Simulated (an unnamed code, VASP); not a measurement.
# GaP in two plane-wave programs

Wanted: the spread between two codes on one cell, functional and k mesh. The cell is generated by rule, not measured, and may not be a known phase. The cell is taken from a series of VASP runs on this material, whose earlier steps may have relaxed, scaled or displaced it; both programs get it as it stands. Valence electrons are named where the data sets of a main pair hold unlike numbers.

Calculated with the unnamed code; plane waves, with VASP 6.6.1 beside it; LDA.

## Step 1: The structure

It takes space group I-4m2 (No. 119, tetragonal). Conventional cell: a = 3.889 Å, b = 3.889 Å, c = 5.293 Å, α = 90.00°, β = 90.00°, γ = 90.00°. Ga has 4 P at 2.35 Å nearest. P has 4 Ga at 2.35 Å nearest. Farther neighbours are not listed.

Coordinates:

```xyz
2
Lattice="0.0000 2.7501 2.6467 2.7501 0.0000 2.6467 2.7501 2.7501 0.0000" Properties=species:S:1:pos:R:3 pbc="T T T"
Ga    0.0000    0.0000    0.0000
P     1.3750    1.3750    1.3234
```

## Step 2: VASP: single point, LDA

A single point takes one fixed geometry, so differences don't come from the geometry; what else differs is listed under the comparison.

Lines of VASP's logs that name or quote its potential files are left out.

Contents of INCAR:

```
SYSTEM = GaP
PREC = Accurate
ENCUT = 450
EDIFF = 1E-06
NELM = 100
ISMEAR = 0
SIGMA = 0.02
LREAL = .FALSE.
ALGO = Normal
GGA = CA
NBANDS = 14
LWAVE = .FALSE.
LCHARG = .FALSE.
KPAR = 4
```

Contents of POSCAR:

```
GaP
1.0
    0.0000000000      2.7500665510      2.6467050750
    2.7500665510      0.0000000000      2.6467050750
    2.7500665510      2.7500665510      0.0000000000
Ga P
1 1
Direct
    0.0000000000      0.0000000000      0.0000000000
    0.2500000000      0.2500000000      0.2500000000
```

Contents of KPOINTS:

```
Automatic mesh
0
Gamma
8 8 8
0 0 0
```

Contents of KPOINTS_OPT:

```
Line mode
6
Line-mode
Reciprocal
  0.00000000   0.00000000   0.00000000
  0.02106181   0.02106181   0.00000000

  0.00000000   0.00000000   0.00000000
 -0.00000000  -0.02188433  -0.02188433

  0.31000000   0.31000000   0.00000000
  0.50000000   0.50000000   0.00000000

  0.00000000   0.31000000   0.31000000
  0.00000000   0.50000000   0.50000000

  0.45000000   0.45000000   0.45000000
  0.50000000   0.50000000   0.50000000

  0.45000000   0.00000000   0.00000000
  0.50000000   0.00000000   0.00000000

  0.42500000   0.42500000   0.00000000
  0.42500000   0.44688433   0.02188433

  0.50000000   0.50000000   0.50000000
  0.48452544   0.51547456   0.50000000
```

PAW data sets: Ga_d and P (LDA family, release 64).

Run with:

```
$ mpirun -np 4 vasp_std
```

Numbers of over 12 decimals in the logs are rounded to 6 here.

The log of the run:

```text
[banner, memory and clock lines left out]
running    4 mpi-ranks, on    1 nodes
 distrk:  each k-point on    1 cores,    4 groups
 distr:  one band on    1 cores,    1 groups

 POSCAR found type information on POSCAR GaP
 POSCAR found :  2 types and       2 ions
 LDA part: xc-table for (Slater(with rela. corr.)+CA(PZ))
 , standard interpolation
 POSCAR, INCAR and KPOINTS ok, starting setup
 FFT: planning ... GRIDC
 FFT: planning ... GRID_SOFT
 FFT: planning ... GRID
 WAVECAR not read
 entering main loop
       N       E                     dE             d eps       ncg     rms          rms(c)
DAV:   1     0.744682228498E+02    0.74468E+02   -0.85531E+03  1698   0.173E+03
DAV:   2    -0.530870929817E+01   -0.79777E+02   -0.76744E+02  1886   0.299E+02
DAV:   3    -0.106720876601E+02   -0.53634E+01   -0.53432E+01  2048   0.678E+01
DAV:   4    -0.107594363665E+02   -0.87349E-01   -0.87312E-01  2050   0.938E+00
DAV:   5    -0.107613940218E+02   -0.19577E-02   -0.19575E-02  2092   0.119E+00    0.437E+00
DAV:   6    -0.104895765300E+02    0.27182E+00   -0.40623E-01  2562   0.118E+01    0.280E+00
DAV:   7    -0.104415419845E+02    0.48035E-01   -0.92486E-02  2102   0.230E+00    0.105E+00
DAV:   8    -0.104368246846E+02    0.47173E-02   -0.12291E-02  2118   0.136E+00    0.187E-01
DAV:   9    -0.104367979562E+02    0.26728E-04   -0.10253E-03  2458   0.456E-01    0.633E-02
DAV:  10    -0.104367970016E+02    0.95461E-06   -0.48059E-05  2572   0.833E-02    0.243E-02
DAV:  11    -0.104368031721E+02   -0.61706E-05   -0.78556E-06  2020   0.454E-02    0.625E-03
DAV:  12    -0.104368029866E+02    0.18552E-06   -0.47632E-07  1342   0.908E-03
   1 F= -.10436803E+02 E0= -.10436803E+02  d E =-.345906E-26
 Start KPOINTS_OPT (optional k-point list driver)
k-point batch [1-48\48]
       N       E                     dE             ncg
DAV:   1    -0.521899785474E+03   -0.20650E+05     1400
DAV:   2    -0.435618630536E+04   -0.38343E+04     1458
DAV:   3    -0.465295387874E+04   -0.29677E+03     1692
DAV:   4    -0.465845950500E+04   -0.55056E+01     1726
DAV:   5    -0.465857872684E+04   -0.11922E+00     1754
DAV:   6    -0.465858478281E+04   -0.60560E-02     2044
DAV:   7    -0.465858480921E+04   -0.26391E-04     1734
DAV:   8    -0.465858480986E+04   -0.65966E-06     1358
```

From OUTCAR (step 2):

```text
ion  position               nearest neighbor table
   1  0.000  0.000  0.000-   2 2.35   2 2.35   2 2.35   2 2.35
   2  0.250  0.250  0.250-   1 2.35   1 2.35   1 2.35   1 2.35

  LATTYP: Found a body centered tetragonal cell.
 ALAT       =     3.8891814139
 C/A-ratio  =     1.3610602301

 Subroutine GETGRP returns: Found  8 space group operations
 (whereof  8 operations were pure point group operations)

The static configuration has the point symmetry D_2d.

 Found     59 irreducible k-points:

   k-points           NKPTS =     59   k-points in BZ     NKDIM =     59   number of bands    NBANDS=     14

   dimension x,y,z NGX =    28 NGY =   28 NGZ =   28
   dimension x,y,z NGXF=    56 NGYF=   56 NGZF=   56

   ENCUT  =  450.0 eV  33.07 Ry    5.75 a.u.   6.60  6.60  6.73*2*pi/ulx,y,z

   NELECT =      18.0000    total number of electrons

 k-points in reciprocal lattice and weights: Automatic mesh
   0.00000000  0.00000000  0.00000000       0.002
   0.12500000  0.00000000  0.00000000       0.016
   0.25000000  0.00000000  0.00000000       0.016
   0.37500000  0.00000000  0.00000000       0.016
   0.50000000  0.00000000  0.00000000       0.008
   0.12500000  0.12500000  0.00000000       0.004
   0.25000000  0.12500000  0.00000000       0.016
   0.37500000  0.12500000  0.00000000       0.016
   0.50000000  0.12500000  0.00000000       0.016
[...]
-0.37500000  0.12500000  0.50000000       0.008
  -0.25000000  0.25000000  0.50000000       0.004

 average (electrostatic) potential at core
       1 -66.4622       2 -84.5186

 E-fermi :   4.8985

 k-point     1 :       0.0000    0.0000    0.0000
  band No.  band energies     occupation
    ...
      5     -10.0025      2.00000
      6      -7.9701      2.00000
      7       4.5517      2.00000
      8       4.5517      2.00000
      9       4.7568      2.00000
     10       6.3389      0.00000
     11       8.3632      0.00000
     12       8.4488      0.00000
     13       8.4488      0.00000
     14      13.1599      0.00000

 k-point     2 :       0.1250    0.0000    0.0000
  band No.  band energies     occupation
    ...
      5     -10.0022      2.00000
      6      -7.7650      2.00000
      7       2.9449      2.00000
      8       4.2976      2.00000
      9       4.4708      2.00000
     10       6.9735      0.00000
     11       8.7129      0.00000
     12       8.7944      0.00000
     13       9.0386      0.00000
     14      13.5051      0.00000

 k-point     3 :       0.2500    0.0000    0.0000
  band No.  band energies     occupation
    ...
      5      -9.9998      2.00000
      6      -7.1813      2.00000
      7       0.6677      2.00000
      8       3.8219      2.00000
      9       4.0574      2.00000
     10       6.6468      0.00000
     11       9.2302      0.00000
     12       9.3326      0.00000
     13      10.8790      0.00000
     14      13.4838      0.00000

  Total       -0.7047249     -0.7047249     -0.0078062      0.0000000      0.0000000      0.0000000
  in kB      -28.2038412    -28.2038412     -0.3124140      0.0000000      0.0000000      0.0000000
  external PRESSURE =     -18.9066988 kB  Pullay stress =       0.0000000 kB

  energy-cutoff  :      450.00
  volume of cell :       40.03
      direct lattice vectors                 reciprocal lattice vectors
     0.000000000  2.750066551  2.646705075    -0.181813782  0.181813782  0.188914135
     2.750066551  0.000000000  2.646705075     0.181813782 -0.181813782  0.188914135
     2.750066551  2.750066551  0.000000000     0.181813782  0.181813782 -0.188914135

 POSITION                                       TOTAL-FORCE (eV/Angst)
 -----------------------------------------------------------------------------------
      0.00000      0.00000      0.00000        -0.000000     -0.000000      0.000000
      1.37503      1.37503      1.32335         0.000000      0.000000     -0.000000
 -----------------------------------------------------------------------------------
    total drift:                                0.000000      0.000000      0.000001

  FREE ENERGIE OF THE ION-ELECTRON SYSTEM (eV)
  ---------------------------------------------------
  free  energy   TOTEN  =       -10.4368029866 eV

  energy  without entropy=      -10.4368029866  energy(sigma->0) =      -10.43680299

[... 3 further parts left out ...]
```

The gap is read at the computed k points alone, so it is an upper bound if they miss the band edges.

## Step 3: unnamed code: single point, LDA

The unnamed code runs on its default PAW (the set named soft_2) files.

The same cell, functional (in two slightly different forms), mesh and smearing now go to the unnamed code, which takes its cutoff from its data sets.

Contents of input.yaml:

```yaml
crystal:
  lattice:
    - [0.0, 2.750066551, 2.646705075]
    - [2.750066551, 0.0, 2.646705075]
    - [2.750066551, 2.750066551, 0.0]
  atoms:
    - { symbol: Ga, position: [0.0, 0.0, 0.0] }
    - { symbol: P, position: [0.25, 0.25, 0.25] }
hamiltonian:
  xc: lda
  pseudopotentials: { kind: paw }
kpoints:
  mp_grid: { grid: [8, 8, 8] }
scf:
  occupations: { method: gaussian, width: 0.02 }
  n_extra_bands: 4
output:
  forces: true
  stress: true
  eigenvalues: true
```

Run with:

```
$ dft run input.yaml --threads 2 --pin off --max-ram 4608MiB --backend cpu --events-out ev --progress --plain --runs-dir out
```

The log of the run:

```text
scf.n_extra_bands = 4 over 9 filled bands (N_el = 18.0): the run solves 13 bands
Engine: dft, aarch64-unknown-linux-gnu
Pseudopotentials: kind: paw
Pseudopotential: Ga, paw, valence charge 13, recommended cutoff 420 eV (normal), Ga.paw
Pseudopotential: P, paw, valence charge 5, recommended cutoff 420 eV (normal), P.paw
Functional definition: SPW92
  exchange = slater_x
  correlation = pw_c
Crystal: 2 atoms, lattice volume = 40.033 Å³
Basis set: ecut = 420 eV, 789 PW (Γ)
Bands: 13, of which v1, the nominal top of the filled ones, is band 9 counted from 1 (8 counted from 0)
Symmetry: 8 space group operations
Space group: I-4m2 (ITA 119), of the structure as read, at distance tolerance 3.4e-5 Å
k-points: 59 of 512 (time reversal used)
Non-local potential: Ga, projectors of the file, l = 0: 2, l = 1: 2, l = 2: 3, l = 3: 1
Non-local potential: P, projectors of the file, l = 0: 2, l = 1: 2, l = 2: 2
PAW form: soft (Blöchl's): semilocal exchange-correlation on the pseudo side does not see the compensation charge
PAW frozen core: Ga, regenerated for the run's functional, and the local potential with it (the file was generated under x = pbe(κ = 0.804, μ = 0.219515), c = pbe(β = 0.066725))
PAW frozen core: P, regenerated for the run's functional, and the local potential with it (the file was generated under x = pbe(κ = 0.804, μ = 0.219515), c = pbe(β = 0.066725))
PAW one-centre angular grid: Ga, 590 points (default); XC on 64 Gauss nodes
PAW one-centre angular grid: P, 110 points (default); XC on 64 Gauss nodes
Initial density: superposition of atomic densities (neutral atoms: chi_scale 0, normalization atom), corrected by the library's trained network
Initial wavefunctions: pseudopotential atomic-orbital guess
Functional: x = slater, c = lda
SCF iter   1: F=—  HF=-4433.757418 eV  |F-HF|=—  |Δ(HF+E_count)|=         —  Δρ=6.33e-3  dr2=1.62e-2  ethr=1.77e-3  ⟨swp⟩=6.5  Hψ=5251  notcnv=0
preconditioner: auto → none  [insulator: Δε(μ)=1.048 eV  Ē_g=15.547 eV  σ=0.020 eV  W_gap=1.00  n_scr=14 (ndim 8)  ℏωp=24.9 eV  f_vac=0.011  D(μ)=0.00/eV (n_scr^D=0)  ε∞_Penn≈3.6]
SCF iter   2: F=—  HF=-4433.751855 eV  |F-HF|=—  |Δ(HF+E_count)|=   5.56e-3  Δρ=3.05e-3  dr2=1.63e-3  ethr=9.02e-5  ⟨swp⟩=3.1  Hψ=1704  notcnv=0
SCF iter   3: F=—  HF=-4433.751432 eV  |F-HF|=—  |Δ(HF+E_count)|=   4.22e-4  Δρ=9.75e-4  dr2=2.86e-4  ethr=9.03e-6  ⟨swp⟩=2.0  Hψ=1534  notcnv=0
SCF iter   4: F=—  HF=-4433.751330 eV  |F-HF|=—  |Δ(HF+E_count)|=   1.03e-4  Δρ=3.67e-4  dr2=2.41e-5  ethr=1.59e-6  ⟨swp⟩=2.0  Hψ=1431  notcnv=0
SCF iter   5: F=—  HF=-4433.751326 eV  |F-HF|=—  |Δ(HF+E_count)|=   3.76e-6  Δρ=1.97e-5  dr2=9.95e-8  ethr=1.34e-7  ⟨swp⟩=2.7  Hψ=1308  notcnv=0
SCF iter   6: F=-4433.751326 eV  HF=-4433.751326 eV  |F-HF|=4.98e-9  |Δ(HF+E_count)|=   1.34e-8  Δρ=3.96e-6  dr2=6.03e-9  ethr=5.53e-10  ⟨swp⟩=4.6  Hψ=4061  notcnv=0
SCF 1 converged in 6 iterations: F = -4433.751326 eV  dr2 = 6.03e-9
  greatest PAW one-centre occupation: 0.994 electrons in one spin orbital (limit 2), on the Ga atom at site 0 (counted from 0), in its partial waves of l = 2
SCF converged after 6 iterations
Free energy (F): -4433.751326 eV
Harris-Foulkes:  -4433.751326 eV  (|F-HF|=4.98e-9)
Internal energy: -4433.751326 eV  (E = F + TS)
E sigma→0 (E₀):  -4433.751326 eV
Fermi energy:    7.671737 eV
--- Per-component energies (eV) ---
  E_band       = -62.382605
  E_kinetic    = 186.973870
  E_local      = -2198.059011  (includes V_loc(G=0)·N_el)
  E_nonlocal   = 462.018519
  E_hartree    = 1014.375157
  E_xc         = -130.272736
  E_vxc        = -119.855226  (∫ρ·V_xc dr)
  E_paw        = -2452.914312  (= ΣΔE_a)
  E_vpaw       = -422.213854  (= ΣTr[D̂ρ^β])
  E_aug_tail   = -0.000116  (compensation charges beyond the density's cutoff)
  E_ewald      = -1317.718528
  E_core_change = 1.845831  (= ΣΔE_core)
  E_smearing   = -0.000000  (= −TS)
  E_closure    = 0.000000  (closes the sum)
  Σ components = -4433.751326   (vs F -4433.751326, Δ=0.00e0)
--- Forces (eV/Å), atoms counted from 1 ---
  atom   1  Ga    -0.00000000     0.00000000     0.00000000
  atom   2  P      0.00000000     0.00000000     0.00000000
  max |Σ_I F_I| component: 1.18e-16 eV/Å
--- Stress (GPa, compression-positive) ---
       -2.826091      -0.000000       0.000000
       -0.000000      -2.826091      -0.000000
        0.000000      -0.000000      -0.033136
  P = ⅓ Tr σ = -1.8951 GPa (-18.951 kbar)
--- Band table (eV; the first three rows and the last of 59) ---
  k-point 0: bands = [... 5 lower, -5.6181, 6.9132, 6.9132, 7.1190, 8.6723, 10.7193, 10.8044, 10.8044]
  k-point 1: bands = [... 5 lower, -5.4129, 5.3004, 6.6591, 6.8326, 9.3162, 11.0675, 11.1490, 11.3906]
  k-point 2: bands = [... 5 lower, -4.8295, 3.0224, 6.1833, 6.4190, 8.9932, 11.5839, 11.6859, 13.2279]
  k-point 58: bands = [... 5 lower, -2.4515, 0.2541, 4.0615, 4.0615, 8.2874, 8.4081, 17.4709, 17.4709]
```

The job ended after 2.9 s (2 threads of Arm Neoverse N1, shared host; peak memory 0.3 GiB).

The run ends at a pressure of -1.90 GPa.

## Step 4: Side by side

Known differences besides the potentials themselves: the two LDA forms differ slightly; the cutoff is 420 eV in the unnamed code and 450 eV in VASP; VASP's log shows a relativistic correction to its local exchange, the unnamed code's none. Total energies have different zeros and are not compared.

Both answers:

```csv
quantity,unnamed code,VASP,difference
pressure (GPa),-1.90,-1.89,0.00
gap as sampled (VASP's with further points off the mesh) (eV),1.106,1.062,+0.044
```

The unnamed code's pressure holds a Pulay correction of 0.05 GPa; VASP's holds none.

## Step 5: What the set-up changes

Further runs change the set-up of one program: the unnamed code's method, potentials or start, or VASP's data sets, cutoff or form of LDA. The table gives the unnamed code less VASP for each quantity, since a change that brings one quantity closer may part another.

```csv
run,pressure (GPa),gap as sampled (VASP's with further points off the mesh) (eV)
as above,-0.0044,0.044
The unnamed code's all-electron LAPW method,0.013,0.044
```

The further unnamed-code run took 22 s on 2 threads of Arm Neoverse N1, shared host.

## Step 6: What came out

```json
{
 "difference in gap as sampled (VASP's with further points off the mesh) (single point, LDA)": "0.044 eV"
}
```

In words: The difference in gap as sampled (VASP's with further points off the mesh) is 0.044 eV (single point, LDA), within the 0.08 eV picked in this series as the mark of a large difference. Single point, LDA, the unnamed code's all-electron LAPW method: the difference in pressure goes from -0.0044 to 0.013 GPa. 1 further pair of this series is not shown here. Such differences can come from data sets, numerical settings and the points named under the comparisons, not from the functional's error against experiment.

## Rerun: two gaps read on unlike k points

Besides its 8×8×8 mesh, VASP's single point in step 2 was given 48 more k points in KPOINTS_OPT, and its gap of 1.062 eV was read over all of them. It found its conduction bottom at (0.424, 0.424, 0), off the mesh. The unnamed code's gap is read on the mesh alone, so a comparison of the two mixes the programs' difference with one of sampling.

Below, "first run" is VASP's single point in step 2. The rerun leaves KPOINTS_OPT out, so that both programs see the same points.

Started by `mpirun -np 4 vasp_std`, the last run ends with:

```text
DAV:  10    -0.104367970013E+02    0.95458E-06   -0.48059E-05  2572   0.833E-02    0.243E-02
DAV:  11    -0.104368031718E+02   -0.61706E-05   -0.78556E-06  2020   0.454E-02    0.625E-03
DAV:  12    -0.104368029863E+02    0.18547E-06   -0.47633E-07  1342   0.908E-03
   1 F= -.10436803E+02 E0= -.10436803E+02  d E =-.345906E-26
```

The runs side by side:

| run | k mesh | extra k points | gap (eV) |
| --- | --- | --- | --- |
| first run | 8×8×8 | 48 | 1.062 |
| the same again | 8×8×8 | 48 | 1.062 |
| rerun | 8×8×8 | 0 | 1.108 |

The first run was on 4 MPI ranks of Intel Xeon Platinum 8259CL at 2.50GHz (Skylake/Cascade Lake), shared host. The later ones used another build of VASP 6.6.1, on AMD EPYC (Zen 3) in virtual machines on shared hosts.

On the mesh alone VASP's gap is 1.108 eV. The first run's 1.062 eV is the better estimate of the gap itself, since it saw more of the zone, but only the rerun's can be set beside the unnamed code's (differences are the unnamed code less VASP):

| gap (eV) | unnamed code | VASP, first | VASP, rerun | difference, first | difference, rerun |
| --- | --- | --- | --- | --- | --- |
| LDA single point (step 2), the unnamed code on PAW | 1.106 | 1.062 | 1.108 | +0.044 | -0.002 |

For this pair, the last column replaces the difference in the gap given above, and any verdict drawn from it. Differences of the unnamed code's other runs from the same VASP gap shift by the same amount.

[Lines on the potential files, build, host, timing and source positions are cut from VASP's logs without a mark.]

[Logs are printed without paths, hosts, clocks, repeated set-up lines and the standing remarks that a program may print on its own settings, such as how far it seeks lower states.]

[Hosts, paths, dates, database ids (printed as entryN), source tags and the programs' standing remarks are cut or masked in the printed files.]

[VASP runs that did not converge can be left out without a line of their own.]
